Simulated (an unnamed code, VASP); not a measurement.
## One calculation of MgReP3, two programs

```
CELL_PARAMETERS angstrom
3.30836 -3.51853 -0.73507
3.30836 3.51853 -0.73507
-2.87703 0.00000 4.10591
ATOMIC_POSITIONS crystal
Mg 0.50000 0.50000 0.00000
Re 0.00000 0.00000 0.00000
P 0.66844 0.33156 0.50000
P 0.33156 0.66844 0.50000
P 0.00000 0.00000 0.50000
```

Alike in both runs: functional PBE; k mesh 4 × 4 × 4; occupations gaussian, width 0.2 eV; no spin polarisation.

The unnamed code relaxed the structure, and its values are those at the end. VASP's run is a single point on that final structure, the one shown.

|  | VASP | unnamed code |
| --- | --- | --- |
| version | VASP 6.6.1 | unnamed code |
| potentials or method | VASP PAW PBE potentials, release 64 (Mg_sv, Re_sv_GW, P), cutoff 600 eV | scalar-relativistic, plane waves, PAW |
| valence electrons in the cell | 40 | 40 |

|  | VASP | unnamed code | unnamed code less VASP |
| --- | --- | --- | --- |
| gap on the k mesh at the Fermi level (eV) | none | none | - |
| rms of the force components (eV/Å) | 0.008 | 0.011 | +0.0032 |

A gap of «none» marks a metal or a gap that the smearing closes. The functional is the same, so the differences come from potentials, cutoffs and numerics.

The k mesh is coarse, so the values compare programs but aren't converged. Spin-orbit coupling is off throughout. Noted on VASP's run: the cutoff is short for stress, so the pressure is rough.

Checking the settings:

A setting needs another look in the VASP run above. ENCUT = 600 eV leaves little margin over the default cutoff (ENMAX) of the Mg_sv potential. An incomplete basis shows most in the stress, where it acts as a false pressure (Pulay stress), and so also in a relaxed cell. The usual choice for stresses is about 1.3 times the largest ENMAX.

The run was repeated with this line in the INCAR, and nothing else changed:

```
ENCUT = 650
```

|  | first run | second run |
| --- | --- | --- |
| pressure (GPa) | -0.02 | -0.01 |

Here the changes are small in absolute terms, which could only be known by checking.

Both runs used VASP 6.6.1, the later one in a build with local bug fixes that don't change this comparison.

The programs were launched with these commands:

- VASP: `mpirun -np 1 vasp_std > vasp.out`
- unnamed code: `dft run input.yaml --threads 1 --pin off --max-ram 2560MiB --backend cpu --events-out ev --progress --plain --runs-dir out`
